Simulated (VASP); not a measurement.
# BN (P6_3/mmc) in VASP: a series of runs, part 2 of 2

VASP 6.6.1.

## 4. Dielectric tensor, r2SCAN

Contents of INCAR:

```
SYSTEM = BN
PREC = Accurate
ENCUT = 520
EDIFF = 1E-8
ISMEAR = 0
SIGMA = 0.01
LREAL = .FALSE.
LASPH = .TRUE.
NELM = 80
ALGO = Normal
ISIF = 2
LWAVE = .FALSE.
LCHARG = .FALSE.
METAGGA = R2SCAN
LMIXTAU = .TRUE.
LCALCEPS = .TRUE.
```

Contents of KPOINTS:

```
Automatic mesh
0
G
  9 9 6
  0 0 0
```

Contents of POSCAR:

```
BN
1.0
    2.4913353474      0.0000000000      0.0000000000
   -1.2456676737      2.1575597002      0.0000000000
    0.0000000000      0.0000000000      4.0010591824
B N
2 2
Direct
    0.0000000000      0.0000000000      0.0000000000
    0.0000000000      0.0000000000      0.5000000000
    0.3333333333      0.6666666667      0.2500000000
    0.6666666667      0.3333333333      0.7500000000
```

Potentials or basis: VASP PAW PBE potentials, release 64 (B, N).

Command:

```console
$ cat potpaw_PBE.64/B/POTCAR potpaw_PBE.64/N/POTCAR > POTCAR
$ mpirun -np 1 vasp_std > vasp.out
```

OUTCAR:

```text
SYSTEM = BN
   PREC = Accurate
   ENCUT = 520
   EDIFF = 1E-8
   ISMEAR = 0
   LREAL = .FALSE.
   LASPH = .TRUE.
   NELM = 80
   ISIF = 2
   METAGGA = R2SCAN

 ion  position               nearest neighbor table
   1  0.000  0.000  0.000-   3 1.75   4 1.75   4 1.75   3 1.75   4 1.75   3 1.75   2 2.00   2 2.00

   2  0.000  0.000  0.500-   3 1.75   4 1.75   4 1.75   3 1.75   4 1.75   3 1.75   1 2.00   1 2.00

   3  0.333  0.667  0.250-   1 1.75   2 1.75   1 1.75   2 1.75   1 1.75   2 1.75
   4  0.667  0.333  0.750-   1 1.75   2 1.75   1 1.75   2 1.75   1 1.75   2 1.75

  LATTYP: Found a hexagonal cell.
 ALAT       =     2.4913353474
 C/A-ratio  =     1.6059898105

  Lattice vectors:

 A1 = (   2.4913353474,   0.0000000000,   0.0000000000)
 A2 = (  -1.2456676737,   2.1575597002,   0.0000000000)
 A3 = (   0.0000000000,   0.0000000000,   4.0010591824)

Analysis of symmetry for initial positions (statically):
=====================================================================
 Subroutine PRICEL returns:
 Original cell was already a primitive cell.

 Routine SETGRP: Setting up the symmetry group for a
 hexagonal supercell.

 Subroutine GETGRP returns: Found 24 space group operations
 (whereof 12 operations were pure point group operations)
 out of a pool of 24 trial point group operations.

The static configuration has the point symmetry D_3d.
 The point group associated with its full space group is D_6h.

Analysis of symmetry for dynamics (positions and initial velocities):
=====================================================================
 Subroutine PRICEL returns:
 Original cell was already a primitive cell.

 Routine SETGRP: Setting up the symmetry group for a
 hexagonal supercell.

 Subroutine GETGRP returns: Found 24 space group operations
[... 535 lines left out ...]
 Total electronic dipole moment: p[elc]=(     0.00000     0.00000     0.00901 ) |e| Angst

 MACROSCOPIC STATIC DIELECTRIC TENSOR (including local field effects)
 ------------------------------------------------------
           7.662797     0.000000    -0.000000
           0.000000     7.662797     0.000000
          -0.000000     0.000000     8.579812
 ------------------------------------------------------

 PIEZOELECTRIC TENSOR (including local field effects) (e Angst)
          XX          YY          ZZ          XY          YZ          ZX
  --------------------------------------------------------------------------------
  x     0.00000     0.00000     0.00000     0.00000     0.00000     0.00000
  y     0.00000     0.00000     0.00000     0.00000     0.00000     0.00000
  z     0.00000     0.00000     0.00000     0.00000     0.00000     0.00000

 PIEZOELECTRIC TENSOR (including local field effects) (C/m^2)
          XX          YY          ZZ          XY          YZ          ZX
  --------------------------------------------------------------------------------
  x     0.00000     0.00000     0.00000     0.00000     0.00000     0.00000
  y     0.00000     0.00000     0.00000     0.00000     0.00000     0.00000
  z     0.00000     0.00000     0.00000     0.00000     0.00000     0.00000

 BORN EFFECTIVE CHARGES (including local field effects) (in |e|, cummulative output)
 ---------------------------------------------------------------------------------
 ion    1
    1     3.41830     0.00000     0.00000
    2     0.00000     3.41830    -0.00000
    3    -0.00000     0.00000     3.99045
 ion    2
    1     3.41830     0.00000    -0.00000
    2     0.00000     3.41830     0.00000
    3     0.00000     0.00000     3.99045
 ion    3
    1    -3.41830     0.00000     0.00000
    2     0.00000    -3.41830     0.00000
    3    -0.00000     0.00000    -3.99045
 ion    4
    1    -3.41830     0.00000     0.00000
    2     0.00000    -3.41830     0.00000
    3     0.00000     0.00000    -3.99045

  FORCE on cell =-STRESS in cart. coord.  units (eV):
  Direction    XX          YY          ZZ          XY          YZ          ZX
  --------------------------------------------------------------------------------------
  -------------------------------------------------------------------------------------
  Total        0.0537313      0.0537313      0.0319132     -0.0000000     -0.0000000      0.0000000
  in kB        4.0028338      4.0028338      2.3774471     -0.0000000     -0.0000000      0.0000000
  external PRESSURE =       3.4610383 kB  Pullay stress =       0.0000000 kB

 VOLUME and BASIS-vectors are now :
 -----------------------------------------------------------------------------
  energy-cutoff  :      520.00
  volume of cell :       21.51
      direct lattice vectors                 reciprocal lattice vectors
     2.491335347  0.000000000  0.000000000     0.401391166  0.231743298  0.000000000
    -1.245667674  2.157559700  0.000000000     0.000000000  0.463486595  0.000000000
     0.000000000  0.000000000  4.001059182     0.000000000  0.000000000  0.249933819

 POSITION                                       TOTAL-FORCE (eV/Angst)
 -----------------------------------------------------------------------------------
      0.00000      0.00000      0.00000        -0.000000      0.000000      0.000000
      0.00000      0.00000      2.00053        -0.000000      0.000000      0.000000
     -0.00000      1.43837      1.00026        -0.000000      0.000000      0.000000
      1.24567      0.71919      3.00079         0.000000      0.000000     -0.000000
 -----------------------------------------------------------------------------------
    total drift:                                0.000000     -0.000000      0.000000

  FREE ENERGIE OF THE ION-ELECTRON SYSTEM (eV)
  ---------------------------------------------------
  free  energy   TOTEN  =       -30.8370858647 eV

  energy  without entropy=      -30.8370858647  energy(sigma->0) =      -30.83708586
```

OSZICAR:

```text
N       E                     dE             d eps       ncg     rms          rms(c)
DAV:   1     0.484342726576E+02    0.48434E+02   -0.93558E+03  1152   0.138E+03
DAV:   2    -0.345155036506E+02   -0.82950E+02   -0.74392E+02  1680   0.275E+02
DAV:   3    -0.371648974542E+02   -0.26494E+01   -0.26280E+01  1500   0.485E+01
[... 13 lines left out ...]
DMP:   9    -0.308370857038E+02   -0.24547E-06   -0.13312E-06  1200   0.129E-06   0.393E-06
DMP:  10    -0.308370857999E+02   -0.96113E-07   -0.56407E-07  1200   0.650E-07   0.146E-06
DMP:  11    -0.308370858399E+02   -0.40047E-07   -0.24976E-07  1200   0.322E-07   0.582E-07
DMP:  12    -0.308370858572E+02   -0.17261E-07   -0.11153E-07  1200   0.159E-07   0.231E-07
DMP:  13    -0.308370858647E+02   -0.75269E-08   -0.55244E-08  1200   0.883E-08   0.959E-08
   1 F= -.30837086E+02 E0= -.30837086E+02  d E =-.431561E-29
```

stdout:

```text
POSCAR found type information on POSCAR B N
 POSCAR found :  2 types and       4 ions
 scaLAPACK will be used
 -----------------------------------------------------------------------------
|                                                                             |
[... 112 lines left out ...]
dp_tot=(  0.277E-06  0.792E-02  0.727E-11 )  diag[e(oo)]=(    ---    7.66251    ---   )
 -----------------------------------------------------------------------------
|                                                                             |
|           W    W    AA    RRRRR   N    N  II  N    N   GGGG   !!!           |
|           W    W   A  A   R    R  NN   N  II  NN   N  G    G  !!!           |
|
```

Run time: 25 min. Hardware: 1 thread of Intel Xeon Platinum 8488C (Sapphire Rapids), shared host; peak memory 0.29 GiB.

Results:

```yaml
Band_gap_on_the_k_mesh: 1.85 eV (least direct gap 5.67 eV)
Electronic_dielectric_tensor_diagonal: 7.66, 7.66, 8.58
Born_charges_mean_of_the_diagonal: B +3.61; N -3.61 e
```

Levels at points of the mesh, in eV from the valence-band top:
```csv
k point,band 5,band 6,band 7,band 8,band 9,band 10,band 11,band 12
"(0.00, 0.00, 0.00)",-1.41,-0.68,-0.68,-0.12,6.38,8.70,9.27,9.27
"(0.00, 0.00, 0.50)",-0.93,-0.93,-0.93,-0.93,7.68,7.68,8.57,8.57
```

Electronic dielectric tensor:
```
7.66 0.00 0.00
0.00 7.66 0.00
0.00 0.00 8.58
```

Born effective charge tensors (e):
atom 1, B
```
3.42 0.00 0.00
0.00 3.42 0.00
0.00 0.00 3.99
```
atom 2, B
```
3.42 0.00 0.00
0.00 3.42 0.00
0.00 0.00 3.99
```
atom 3, N
```
-3.42  0.00  0.00
 0.00 -3.42  0.00
 0.00  0.00 -3.99
```
atom 4, N
```
-3.42  0.00  0.00
 0.00 -3.42  0.00
 0.00  0.00 -3.99
```

Dipole moments of the cell (e·Å, modulo the quantum; the electronic one includes what the last applied field induces): ionic 0.000, 0.000, -6.002; electronic 0.000, 0.000, 0.009

Caveat: the PAW data sets were made with another functional, which shifts forces and pressure a little; an odd mesh through Γ misses points on the zone boundary, where band edges can lie.

## 5. Overview

| task | level | cell | gap on the mesh (eV) |
| --- | --- | --- | --- |
| dielectric tensor | PBE | a = 2.491, b = 2.491, c = 4.001 Å, angles 90.0, 90.0, 120.0°, 4 atoms | 1.61 |
| vibrations by perturbation theory | PBEsol | a = 2.483, b = 2.483, c = 4.004 Å, angles 90.0, 90.0, 120.0°, 4 atoms | - |
| dielectric tensor | r2SCAN | a = 2.491, b = 2.491, c = 4.001 Å, angles 90.0, 90.0, 120.0°, 4 atoms | 1.85 |

Alike in all rows: potentials or basis VASP PAW PBE potentials, release 64 (B, N); no spin polarisation; k mesh 9 × 9 × 6; cutoff (eV) 520; smearing gaussian 0.01 eV.

Caveats: an odd mesh through Γ misses points on the zone boundary, where band edges can lie (at least some runs); the PAW data sets were made with another functional, which shifts forces and pressure a little (at least some runs); some modes are imaginary (at least some runs).

Total energies depend on the potentials used, so only differences within one code and one set of settings carry meaning.

Checking the settings:

The output of one of the VASP runs behind these results (BN, r2SCAN, 9×9×6 mesh) holds a warning:

```
One or more components of EFIELD_PEAD are too large for comfort. In
all probability, you are too near to the onset of Zener tunneling.
Possible SOLUTIONS:
) Choose a smaller electric field.
) Use a less dense grid of k-points.
```

The finite field is too strong for this gap and k mesh. Near the onset of Zener tunnelling the polarised state is no longer stable, and the response needn't be linear. A weaker field also needs a tight EDIFF, as the signal shrinks with it.

So the calculation was run again with this line in the INCAR, and nothing else changed:

```
EFIELD_PEAD = 0.002 0.002 0.002
```

The warning no longer appears.

|  | first run | second run |
| --- | --- | --- |
| electronic dielectric constant, mean of the diagonal | 7.97 | 7.85 |
| largest Born charge in size, mean of the diagonal (e) | 3.61 | 3.52 |

With the change the largest Born charge falls by 0.09 e and the dielectric constant falls by 0.12 (1.5 %). The weaker field's signal is nearer the noise of the electronic convergence, so the difference is a guide to the uncertainty rather than a correction.

Both runs used VASP 6.6.1, the later one in a build with local bug fixes that don't change this comparison. The second took 11 min on one core of an Intel Xeon Platinum 8375C, on a shared host.
